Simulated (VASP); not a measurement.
Set up this calculation in VASP 6.6.1, as the native input.

```yaml
Task: single point
Functional: PBE
Potentials_or_basis: VASP PAW PBE potentials, release 64 (Ge_d, Pt)
Cutoff: 520 eV
k_mesh: 4 × 6 × 4
Occupations: gaussian, width 0.15 eV
Spin: no spin polarisation
Further_INCAR_settings: PREC = Normal; LREAL = Auto; ALGO = Fast; EDIFF = 1e-05
```

The structure of GePt lies in POSCAR:

```
GePt
1.0
    5.8185200000      0.0000000000      0.0000000000
    0.0000000000      3.7530500000      0.0000000000
    0.0000000000      0.0000000000      6.1841100000
Ge Pt
4 4
Direct
    0.6865260000      0.2500000000      0.5881940000
    0.8134740000      0.7500000000      0.0881940000
    0.3134740000      0.7500000000      0.4118060000
    0.1865260000      0.2500000000      0.9118060000
    0.9977050000      0.2500000000      0.3074150000
    0.5022950000      0.7500000000      0.8074150000
    0.0022950000      0.7500000000      0.6925850000
    0.4977050000      0.2500000000      0.1925850000
```

The cell was built by a generator and needn't be a form met in nature.

One way to write it, as run:

INCAR

```
SYSTEM = GePt
PREC     = Normal         ! precision mode
ENCUT    = 520            ! plane-wave cutoff, eV
EDIFF    = 1E-5           ! SCF threshold, eV
ISMEAR   = 0              ! smearing method
SIGMA    = 0.15           ! smearing width, eV
LREAL    = Auto         
LASPH    = .True.         ! aspherical terms in the spheres
NELM     = 80             ! most SCF steps
ALGO     = Fast           ! electronic algorithm
ISIF     = 2              ! what is computed and relaxed
LWAVE    = .False.        ! write WAVECAR
LCHARG   = .False.        ! write CHGCAR
GGA      = PE             ! functional
```

KPOINTS

```
regular mesh
0
Gamma
  4 6 4
  0 0 0
```

Potentials or basis: VASP PAW PBE potentials, release 64 (Ge_d, Pt).

Launch:

```console
$ cat potpaw_PBE.64/Ge_d/POTCAR potpaw_PBE.64/Pt/POTCAR > POTCAR
$ mpirun -np 1 vasp_std > vasp.out
```

It gave:

| Item | Value |
| --- | --- |
| Pressure | -0.3 GPa |
| Largest force | 0.033 eV/Å |
| Band gap on the k mesh | none (metal or under the smearing width) |

Wall time 100 s on 1 thread of AMD EPYC 9R45 96-Core Processor (Zen 5), on a shared host, peak memory 0.26 GiB.

A closer look at the VASP input:

There is a warning in the output of the VASP run above:

```
You have a (more or less) 'small supercell' and for smaller cells
it is recommended to use the reciprocal-space projection scheme!
The real-space optimization is not efficient for small cells and it
is also less accurate ...
Therefore, set LREAL=.FALSE. in the INCAR file.
```

LREAL = Auto evaluates the projectors on a real-space grid. That approximation is meant to save time in large cells, and LREAL = .FALSE. avoids its error.

The run was repeated with this line in the INCAR, all else as before:

```
LREAL = .FALSE.
```

The warning no longer appears.

|  | first run | second run |
| --- | --- | --- |
| largest force on an atom (eV/Å) | 0.033 | 0.033 |

Here the values hardly move, which could only be known by checking.

Both runs used VASP 6.6.1, the later one in a build with local bug fixes. The second took 76 s on one core of an Intel Xeon 6975P-C, on a shared host.
